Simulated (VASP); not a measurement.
Set up this calculation in VASP 6.6.1, as the native input.

* Task: single point
* Functional: PBEsol
* Potentials or basis: VASP PAW PBE potentials, release 64 (Mg_sv, Zn, O)
* Cutoff: 600 eV
* k mesh: 8 × 4 × 4
* Occupations: gaussian, width 0.1 eV
* Spin: collinear spin, ferromagnetic start
* Starting moments: [0.0, 0.0, 0.0, 1.0, 1.0, 1.0, 1.0] μB
* Dipole correction: no
* Further INCAR settings: ALGO = Normal; EDIFF = 1e-06; NBANDS = 42

The structure of MgZn2O4 lies in POSCAR:

```
MgZn2O4
1.0
    2.7141499325      0.0562716383      0.0290361654
    1.4452324449      4.6665017535     -0.0211490765
    0.0772240672      1.0461454601      5.0891512558
Mg Zn O
1 2 4
Direct
    0.5000000000      0.5000000000      0.0000000000
    0.7308020297      0.0602634334      0.7245374704
    0.2691979703      0.9397365666      0.2754625296
    0.8502237923      0.7407438591      0.1395837714
    0.3117921898      0.8122726492      0.6987767341
    0.1497762077      0.2592561409      0.8604162286
    0.6882078102      0.1877273508      0.3012232659
```

This cell differs from its parent crystal: Mn replaced by Zn, lengths x 0.970, strained.

These files were run (other wordings do the same):

INCAR

```
PREC = Accurate ; ENCUT = 600
EDIFF = 1E-6 ; ISMEAR = 0
SIGMA = 0.1 ; LREAL = F
LASPH = T ; NELM = 200
ALGO = Normal ; ISIF = 2
LWAVE = F ; LCHARG = T
ISPIN = 2 ; MAGMOM = 0 0 0 1 1 1 1
LORBIT = 11 ; GGA = PS
LELF = T ; LVHAR = T
NBANDS = 42 ; GGA_COMPAT = F
```

KPOINTS

```
Automatic mesh
0
Gamma
  8 4 4
```

Potentials or basis: VASP PAW PBE potentials, release 64 (Mg_sv, Zn, O).

The run is started by

```sh
$ cat potpaw_PBE.64/Mg_sv/POTCAR potpaw_PBE.64/Zn/POTCAR potpaw_PBE.64/O/POTCAR > POTCAR
$ mpirun -np 1 vasp_std > vasp.out
```

It gave:

```json
{
  "Pressure": "45.7 GPa",
  "Largest force": "5.145 eV/Å",
  "Net moment": "1.54 μB per cell",
  "Site moments": "Mg +0.01; Zn +0.18; O +0.23, +0.29 (equal values listed once) μB",
  "Valence electrons inside the program's atomic spheres": "Mg 8.19; Zn 11.31; O 5.08, 5.07 (equal values listed once)"
}
```

Caveat: the cell differs from its parent crystal (Mn replaced by Zn, lengths x 0.970, strained); the cutoff is under 1.25 times the usual one of these potentials, so pressure, stress and relaxed cells hold a basis-set (Pulay) error; the stress differs along the axes, from 25 to 59 GPa; a moment this small can come from the mesh or the smearing; the PAW data sets were made with another functional, which shifts forces and pressure a little.

Run time: 3.6 min on 1 thread of Intel(R) Xeon(R) 6975P-C (Granite Rapids), on a shared host, peak memory 0.44 GiB.

A second look at the settings:

There is a fault in the input of the VASP run above. ENCUT = 600 eV leaves little margin over the default cutoff (ENMAX) of the Mg_sv potential. An incomplete basis shows most in the stress, where it acts as a false pressure (Pulay stress), and so also in a relaxed cell. The usual choice for stresses is about 1.3 times the largest ENMAX.

So the calculation was run again with this line in the INCAR, and nothing else changed:

```
ENCUT = 650
```

|  | first run | second run |
| --- | --- | --- |
| pressure (GPa) | 45.72 | 45.54 |
| size of the cell's net moment (μB) | 1.54 | 1.54 |
| largest force on an atom (eV/Å) | 5.145 | 5.144 |

Here the values hardly move, which could only be known by checking.

Both runs used VASP 6.6.1, the later one in a build with local bug fixes that don't change this comparison. The second took 5.5 min on one core of an Intel Xeon 6975P-C, on a shared host.
